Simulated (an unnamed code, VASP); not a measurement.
# GaCuSe2 in two plane-wave programs, part 2 of 2

Aim: how closely do two programs agree when they are given the same cell, functional and k mesh? The cell is taken from a series of runs on this material, whose earlier steps may have relaxed, scaled, displaced or heated it; both programs get it as it stands.

VASP 6.6.1 and the unnamed code.

So far: Set-up; VASP: G0W0 gap, PBE.

In doubt: one-shot GW on d or f shells is unsure, so the values of those runs are not to be relied on.

**3. The unnamed code: G0W0 gap, PBE**

Level of this step: the unnamed code beside VASP: G0W0 on Kohn-Sham DFT, plane waves, PBE (unnamed code).

The unnamed code runs on its PAW soft_1 files.

The same cell, functional and mesh now go to the unnamed code, which takes its cutoff from its data sets.

input.yaml

```yaml
crystal:
  lattice:
    - [-2.7252635, 2.7252635, 5.34761]
    - [2.7252635, -2.7252635, 5.34761]
    - [2.7252635, 2.7252635, -5.34761]
  atoms:
    - { symbol: Ga, position: [0.5, 0.5, 0.0] }
    - { symbol: Ga, position: [0.25, 0.75, 0.5] }
    - { symbol: Cu, position: [0.0, 0.0, 0.0] }
    - { symbol: Cu, position: [0.75, 0.25, 0.5] }
    - { symbol: Se, position: [0.375, 0.3670206771, 0.4920206771] }
    - { symbol: Se, position: [0.6329793229, 0.125, 1.0079793229] }
    - { symbol: Se, position: [0.875, 0.8829793229, 0.5079793229] }
    - { symbol: Se, position: [0.1170206771, 0.625, -0.0079793229] }
kpoints:
  mp_grid: { grid: [4, 4, 4] }
hamiltonian:
  xc: pbe
  pseudopotentials: { kind: paw, paw: { folder: soft_1 } }
scf:
  occupations: { method: fixed }
gw:
  n_empty_bands: 654
  ecut_chi: 140
  qp_bands: [v2, c2]
  qp_kpoints: band_edges
  screening: { model: contour_deformation }
```

Command:

```console
$ dft run input.yaml --threads 3 --pin off --max-ram 92160MiB --backend cuda --events-out ev --progress --plain --runs-dir out --devices 1 --max-vram 13GiB
```

Numbers of over 12 decimals in the logs are rounded to 6 here.

The program printed:

```text
GPUs: using 1 of 1 available (devices: 1).
Engine: dft, x86_64-unknown-linux-gnu
Pseudopotentials: kind: paw
Pseudopotential: Ga, paw, valence charge 13, recommended cutoff 420 eV (normal), soft_1/Ga.paw
Pseudopotential: Cu, paw, valence charge 19, recommended cutoff 420 eV (normal), soft_1/Cu.paw
Pseudopotential: Se, paw, valence charge 16, recommended cutoff 420 eV (normal), soft_1/Se.paw
Functional definition: PBE
  parameter kappa = 0.804
  parameter beta = 0.066725
  exchange = pbe_x(kappa = kappa, mu = beta*pi^2/3)
  correlation = pbe_c(beta = beta)
device memory: the entry about to start is reckoned to put 4.3 GiB on a device that reports 59.7 GiB free (of which the cap on the GPU budget leaves the run 13.0 GiB)
GPU FFT provider: cuFFT
GPU libraries: cuBLAS 13.8.2, cuFFT 12.4.0, cuSOLVER 12.3.4
Crystal: 8 atoms, lattice volume = 158.868 Å³
Basis set: ecut = 420 eV, 3041 PW (Γ)
Bands: 77, of which v1, the nominal top of the filled ones, is band 64 counted from 1 (63 counted from 0)
Symmetry: 8 space group operations
Space group: I-42d (ITA 122), of the structure as read, at distance tolerance 5.4e-5 Å
k-points: 13 of 64 (time reversal used)
Non-local potential: Ga, projectors of the file, l = 0: 2, l = 1: 2, l = 2: 3, l = 3: 1
Non-local potential: Cu, projectors of the file, l = 0: 3, l = 1: 2, l = 2: 3, l = 3: 1
Non-local potential: Se, projectors of the file, l = 0: 2, l = 1: 2, l = 2: 3, l = 3: 1
PAW form: soft (Blöchl's): semilocal exchange-correlation on the pseudo side does not see the compensation charge
PAW one-centre angular grid: Ga, 590 points (default); XC on 64 Gauss nodes
PAW one-centre angular grid: Cu, 590 points (default); XC on 64 Gauss nodes
PAW one-centre angular grid: Se, 590 points (default); XC on 64 Gauss nodes
Initial density: superposition of atomic densities (chi_scale 0.1, normalization cell, long waves kept (reshape's long-wave potential 0.00 eV rms))
Initial wavefunctions: pseudopotential atomic-orbital guess
GPU buffer pool allocated for 91125 grid points (all kernels)
GPU transforms: local potential and band sums: pruned to the plane-wave sphere, on 45×45×45
Functional: x = pbe(κ = 0.804, μ = 0.219515), c = pbe(β = 0.066725)
SCF iter   1: F=—  HF=-42696.860457 eV  |F-HF|=—  |Δ(HF+E_count)|=         —  Δρ=5.53e-2  dr2=3.37e0  ethr=3.10e-3  ⟨swp⟩=4.9  Hψ=2839  notcnv=0  defer=137
preconditioner: auto → Resta (q_TF=auto, 2.632 Å⁻¹)  ε∞=4.5  [insulator: Δε(μ)=0.799 eV  Ē_g=13.333 eV  n_scr=44 (ndim 8)  ℏωp=25.0 eV  f_vac=0.024  ε∞_Penn≈4.5]
SCF iter   2: F=—  HF=-42696.219876 eV  |F-HF|=—  |Δ(HF+E_count)|=   6.41e-1  Δρ=4.05e-2  dr2=1.40e0  ethr=2.63e-3  ⟨swp⟩=2.8  Hψ=1948  notcnv=0  defer=101
SCF iter   3: F=—  HF=-42696.181115 eV  |F-HF|=—  |Δ(HF+E_count)|=   3.88e-2  Δρ=2.94e-2  dr2=9.85e-1  ethr=1.10e-3  ⟨swp⟩=2.0  Hψ=2031  notcnv=0  defer=127
SCF iter   4: F=—  HF=-42695.918502 eV  |F-HF|=—  |Δ(HF+E_count)|=   2.63e-1  Δρ=9.68e-3  dr2=9.44e-2  ethr=7.69e-4  ⟨swp⟩=2.0  Hψ=1326  notcnv=0  defer=133
SCF iter   5: F=—  HF=-42695.919851 eV  |F-HF|=—  |Δ(HF+E_count)|=   1.35e-3  Δρ=3.28e-3  dr2=1.15e-2  ethr=7.37e-5  ⟨swp⟩=2.0  Hψ=1486  notcnv=0  defer=140
SCF iter   6: F=—  HF=-42695.919090 eV  |F-HF|=—  |Δ(HF+E_count)|=   7.61e-4  Δρ=1.09e-3  dr2=2.27e-3  ethr=8.98e-6  ⟨swp⟩=2.0  Hψ=1407  notcnv=0  defer=143
SCF iter   7: F=—  HF=-42695.920467 eV  |F-HF|=—  |Δ(HF+E_count)|=   1.38e-3  Δρ=4.95e-4  dr2=3.81e-4  ethr=1.77e-6  ⟨swp⟩=2.2  Hψ=1467  notcnv=0  defer=143
SCF iter   8: F=—  HF=-42695.920567 eV  |F-HF|=—  |Δ(HF+E_count)|=   9.95e-5  Δρ=2.22e-4  dr2=4.25e-5  ethr=2.97e-7  ⟨swp⟩=2.0  Hψ=1667  notcnv=0  defer=143
SCF iter   9: F=—  HF=-42695.920607 eV  |F-HF|=—  |Δ(HF+E_count)|=   4.03e-5  Δρ=4.59e-5  dr2=2.36e-6  ethr=3.32e-8  ⟨swp⟩=2.0  Hψ=1303  notcnv=0  defer=88
SCF iter  10: F=—  HF=-42695.920612 eV  |F-HF|=—  |Δ(HF+E_count)|=   5.20e-6  Δρ=2.08e-5  dr2=4.10e-7  ethr=1.84e-9  ⟨swp⟩=2.0  Hψ=1325  notcnv=0  defer=88
SCF iter  11: F=-42695.920612 eV  HF=-42695.920612 eV  |F-HF|=2.07e-8  |Δ(HF+E_count)|=   1.90e-7  Δρ=3.63e-6  dr2=1.32e-8  ethr=7.81e-11  ⟨swp⟩=9.2  Hψ=4127  notcnv=0
SCF 1 converged in 11 iterations: F = -42695.920612 eV  dr2 = 1.32e-8
  greatest PAW one-centre occupation: 1.000 electrons in one spin orbital (limit 2), on the Se atom at site 5 (counted from 0), in its partial waves of l = 2
device memory: the entry about to start is reckoned to put 5.4 GiB (of the 5.5 GiB reckoned in all, the device holds 0.1 GiB already) on a device that reports 61.3 GiB free (of which the cap on the GPU budget leaves the run 12.9 GiB)
NSCF: frozen V_eff on 13 k-points
the band table was solved once the SCF had ended and its energy, with any forces and stress, was formed, with the checks that follow a solve (3798 applications of the Hamiltonian). They found nothing against the state; the energy, forces and stress were not computed again (output.eigenvalues in the input reference)
device memory: the entry about to start is reckoned to put 9.7 GiB on a device that reports 65.3 GiB free (of which the cap on the GPU budget leaves the run 13.0 GiB)
NSCF: frozen V_eff on 13 k-points
G₀W₀ screening: q 1/13
[... further progress lines ...]
device memory: the entry about to start is reckoned to put 1.3 GiB on a device that reports 59.5 GiB free (of which the cap on the GPU budget leaves the run 13.0 GiB)
NSCF: frozen V_eff on 1 k-points
device memory: the entry about to start is reckoned to put 1.3 GiB on a device that reports 59.5 GiB free (of which the cap on the GPU budget leaves the run 13.0 GiB)
NSCF: frozen V_eff on 1 k-points
SCF converged after 11 iterations
Free energy (F): -42695.920612 eV
Harris-Foulkes:  -42695.920612 eV  (|F-HF|=2.07e-8)
Internal energy: -42695.920612 eV  (E = F + TS)
E sigma→0 (E₀):  -42695.920612 eV
Fermi energy:    9.968992 eV
--- Per-component energies (eV) ---
  E_band       = -2515.386869
  E_kinetic    = 1201.216894
  E_local      = -25008.507073  (includes V_loc(G=0)·N_el)
  E_nonlocal   = 188.629356
  E_hartree    = 12411.840071
  E_xc         = -609.155717
  E_vxc        = -657.297462  (∫ρ·V_xc dr)
  E_paw        = -16141.460067  (= ΣΔE_a)
  E_vpaw       = -3063.093929  (= ΣTr[D̂ρ^β])
  E_aug_tail   = 0.000031  (compensation charges beyond the density's cutoff)
  E_ewald      = -14738.484109
  E_smearing   = -0.000000  (= −TS)
  E_closure    = -0.000000  (closes the sum)
  Σ components = -42695.920612   (vs F -42695.920612, Δ=0.00e0)
--- Band table (eV; the first three rows and the last of 13) ---
  k-point 0: bands = [... 60 lower, 7.9966, 9.8402, 9.8402, 9.9690, 10.5170, 11.6264, 12.0980, 13.9488, ... 9 higher]
  k-point 1: bands = [... 60 lower, 8.3309, 8.4411, 9.1354, 9.6347, 11.9276, 12.1144, 13.2506, 13.7613, ... 9 higher]
  k-point 2: bands = [... 60 lower, 8.9416, 8.9416, 9.3177, 9.3177, 11.2408, 11.2408, 13.3510, 13.3510, ... 9 higher]
  k-point 12: bands = [... 60 lower, 8.4356, 8.4356, 8.7847, 8.7847, 11.7158, 11.7158, 11.7688, 11.7688, ... 9 higher]
--- G₀W₀: contour deformation, 8 samples at zero and on the imaginary axis and 2 off it, 64 q-points, 654 empty bands' worth ---
  eigenvalues of the whole cell's RPA ε∞ on this k-mesh (on a slab, of 1 + 4πα/V) = 16.5513, 16.5513, 21.8189; static W/v taken at q = 0 is 0.055371
  bands read: the sum over 718 bands ends inside a degenerate multiplet in 1 slot, whose members it reads at an even weight; the widest, k=8: bands 718 to 719 (counted from 1) at 1/2 each
  gw.qp_kpoints: band_edges: 7 of 13 stored k-points solved, in 1 pass; an edge of the gap read off the rows below is read off those points alone
    valence top: of the k-points left out ik 9 came nearest to being solved in a further pass, in band 64 (counted from 1, as in the quasiparticle table): it holds the edge there only if its correction is more favourable than any solved in that band by at least 0.534 eV; those differ by 0.041 eV
    conduction bottom: of the k-points left out ik 7 came nearest to being solved in a further pass, in band 66 (counted from 1, as in the quasiparticle table): it holds the edge there only if its correction is more favourable than any solved in that band by at least 0.974 eV; those differ by 0.215 eV
    ik  band        ε_KS         Σx   Σc(E_QP)       V_xc       Z   E_QP_lin       E_QP  E_QP is
     0    63      9.8402   -30.2063     3.9989   -25.8160  0.7085     9.4323     9.4489  root
     0    64      9.9690   -30.6603     4.1018   -26.1718  0.7074     9.5664     9.5823  root
     0    65     10.5170   -11.2113    -3.7899   -15.2091  0.7600    10.7280    10.7249  root
     0    66     11.6264   -10.6629    -3.2620   -13.9103  0.7569    11.6118    11.6117  root
     1    63      9.1354   -32.4687     5.2252   -26.8582  0.6846     8.7337     8.7501  root
     1    64      9.6347   -30.3660     4.2371   -25.7226  0.7043     9.2096     9.2284  root
     1    65     11.9276   -12.2833    -3.8007   -16.2968  0.7453    12.1438    12.1404  root
     1    66     12.1144   -11.9848    -3.4976   -15.6068  0.7482    12.2397    12.2387  root
     2    63      9.3177   -31.7269     4.9129   -26.3983  0.6933     8.8815     8.9021  root
     2    64      9.3177   -31.7269     4.9129   -26.3983  0.6933     8.8815     8.9021  root
     2    65     11.2408   -12.0583    -3.6099   -15.8690  0.7527    11.4444    11.4415  root
     2    66     11.2408   -12.0583    -3.6099   -15.8690  0.7527    11.4444    11.4415  root
     3    63      9.2168   -30.8243     4.5930   -25.8367  0.6952     8.8048     8.8222  root
     3    64      9.6545   -30.6881     4.3363   -25.9575  0.7022     9.2431     9.2602  root
     3    65     11.8710   -12.9704    -3.5979   -16.7592  0.7456    12.0645    12.0619  root
     3    66     12.5156   -11.9111    -3.7171   -15.7819  0.7436    12.6708    12.6692  root
     6    63      9.3879   -31.4154     4.6687   -26.3444  0.6967     8.9672     8.9856  root
     6    64      9.4317   -31.1926     4.6266   -26.1633  0.6970     9.0105     9.0289  root
     6    65     11.4654   -11.3898    -3.7824   -15.3691  0.7530    11.6651    11.6623  root
     6    66     12.0897   -12.3639    -3.5362   -16.0543  0.7464    12.2456    12.2440  root
    11    63      8.8438   -33.1415     5.4528   -27.3143  0.6785     8.4541     8.4694  root
    11    64      8.8438   -33.1415     5.4528   -27.3143  0.6785     8.4541     8.4694  root
    11    65     12.0189   -12.5623    -3.6836   -16.4455  0.7451    12.2213    12.2184  root
    11    66     12.0189   -12.5623    -3.6836   -16.4455  0.7451    12.2213    12.2184  root
    12    63      8.7847   -33.8688     5.7620   -27.7136  0.6750     8.3738     8.3914  root
    12    64      8.7847   -33.8688     5.7620   -27.7136  0.6750     8.3738     8.3914  root
    12    65     11.7158   -11.1388    -3.2142   -14.3512  0.7558    11.7140    11.7140  root
    12    66     11.7158   -11.1388    -3.2142   -14.3512  0.7558    11.7140    11.7140  root
```

Wall time 68 s (1 × NVIDIA H100 80GB HBM3 (shared by up to 6 runs) with 3 threads of AMD EPYC 7R13 (Zen 3), shared host); peak memory 2.7 GiB.

**4. Comparison**

Known differences besides the potentials themselves: fixed occupations in the unnamed code, narrow Gaussian smearing in VASP; the data sets hold 128 valence electrons in the unnamed code (on its PAW soft_1 files) and 88 in VASP; the cutoff is 420 eV in the unnamed code and 500 eV in VASP; the unnamed code integrates over frequency by contour deformation, VASP on a grid of NOMEGA points; the unnamed code's G0W0 levels solve the quasiparticle equation, VASP's are linearised. Total energies have different zeros and are not compared.

Both answers:

```tsv
quantity	unnamed code	VASP	difference
G0W0 gap on the mesh (eV)	1.14	1.63	-0.49
Kohn-Sham gap under it (eV)	0.55	0.54	+0.01
```

VASP's log warns that its frequency grid doesn't suit quasiparticle energies on this mesh.

**5. What came out**

| Quantity | Value |
| --- | --- |
| difference in G0W0 gap on the mesh (G0W0 gap, PBE) | -0.49 eV |

The difference in G0W0 gap on the mesh is -0.49 eV (G0W0 gap, PBE). The data sets hold unlike numbers of valence electrons (128 in the unnamed code and 88 in VASP), so part of the differences may come from the potentials. What causes the difference of the G0W0 gap, PBE pair stays open here. How closely two codes agree says nothing of how well the functional describes the real material.

**Correction: the frequency grid was too coarse**

The run discussed here is shown in an earlier part, not in this one.

Before these numbers are used, one warning in the log of VASP's G0W0 run needs an answer:

```text
 -----------------------------------------------------------------------------
|                                                                             |
|           W    W    AA    RRRRR   N    N  II  N    N   GGGG   !!!           |
|           W    W   A  A   R    R  NN   N  II  NN   N  G    G  !!!           |
|           W    W  A    A  R    R  N N  N  II  N N  N  G       !!!           |
|           W WW W  AAAAAA  RRRRR   N  N N  II  N  N N  G  GGG   !            |
|           WW  WW  A    A  R   R   N   NN  II  N   NN  G    G                |
|           W    W  A    A  R    R  N    N  II  N    N   GGGG   !!!           |
|                                                                             |
|     Automatic setting of frequency mesh for GW failed. Frequency mesh       |
|     properly not suitable for determining QP energies. Consider             |
|     increasing number of kpoints.                                           |
|                                                                             |
 -----------------------------------------------------------------------------
```

With NOMEGA = 64 and the range left to VASP, the grid reaches 278 eV, and near 10 eV its points lie 1.13 eV apart. Its first step, 1.21 eV, is too large beside a starting gap of 0.54 eV. The warning suggests more k points, but the grid itself can be refined on the same mesh. A coarse grid also brings a wide broadening, because the default CSHIFT goes as OMEGAMAX/NOMEGA, and that shifts the quasiparticle levels.

The cure is more frequencies, with the end of the grid's dense part (OMEGAMAX) set by hand. CSHIFT is fixed as well, or the broadening would change with every grid. After a fresh ground state and empty bands, the GW step runs with these changes:

```diff
-NOMEGA = 64
+NOMEGA = 384
+MAXMEM = 1400
+OMEGAMAX = 30
+CSHIFT = 0.2
```

MAXMEM only caps each rank's memory. Started by `mpirun -np 32 vasp_std`, it gives these band edges in OUTCAR:

```text
 k-point   1 :       0.0000    0.0000    0.0000
  band No.  KS-energies  QP-energies   sigma(KS)   V_xc(KS)     V^pw_x(r,r')   Z            occupation Imag(sigma)
    ...
     44       5.0022       4.5705     -21.3603     -20.7540     -25.2145       0.7122       2.0000       0.0532
     45       5.5374       5.8147     -11.2035     -11.5664      -7.5807       0.7639       0.0000      -0.0471
```

One finer run alone wouldn't show convergence, so it is part of a series:

| run | NOMEGA | OMEGAMAX (eV) | CSHIFT (eV) | spacing near 10 eV (eV) | grid warning | gap (eV) |
| --- | --- | --- | --- | --- | --- | --- |
| first run | 64 | default | default | 1.13 | yes | 1.628 |
| the same again | 64 | default | default | 1.13 | yes | 1.627 |
| test | 192 | 30 | 0.4 | 0.20 | no | 1.301 |
| test | 192 | 30 | 0.2 | 0.20 | no | 1.250 |
| rerun | 384 | 30 | 0.2 | 0.15 | no | 1.244 |
| test | 384 | 30 | 0.1 | 0.15 | no | 1.221 |

Doubling the grid from 192 to 384 points moves the gap by 6 meV, and the warning is gone. Halving the broadening from 0.4 to 0.2 eV moves it by 51 meV, and halving it again by 24 meV. So the frequency integration is now good to about 0.06 eV. Differences are taken before rounding. The first run was on 16 MPI ranks of AMD EPYC 9R14 (Zen 4), shared host. The new runs used another build of VASP 6.6.1, on 32 MPI ranks of AMD EPYC (Zen 5) in a virtual machine, shared host.

The quasiparticle gap on this mesh is 1.24 eV, not 1.63 eV: the first grid put it 0.38 eV (31 %) too high. The GW correction to the starting gap is +0.71 eV in place of +1.09 eV. Any other number that rests on VASP's first quasiparticle levels is still that of the coarse grid. Convergence in the bands, the response cutoff and the k mesh is a separate matter, which this test doesn't settle.

Beside the unnamed code, whose run is unchanged:

| quantity (eV) | unnamed code | VASP, first | VASP, rerun | difference, first | difference, rerun |
| --- | --- | --- | --- | --- | --- |
| G0W0 gap | 1.14 | 1.63 | 1.24 | -0.49 | -0.10 |

The two programs' G0W0 gaps were 0.49 eV apart, and now are 0.10 eV apart. Most of the first difference came from VASP's frequency grid.

[Lines on the potential files, build, host, timing and source positions are cut from VASP's logs without a mark.]

[Logs are printed without paths, hosts, clocks, repeated set-up lines and the standing remarks that a program may print on its own settings, such as how far it seeks lower states.]

[Hosts, paths, dates, database ids (printed as entryN), source tags and the programs' standing remarks are cut or masked in the printed files.]

[VASP runs that did not converge can be left out without a line of their own.]
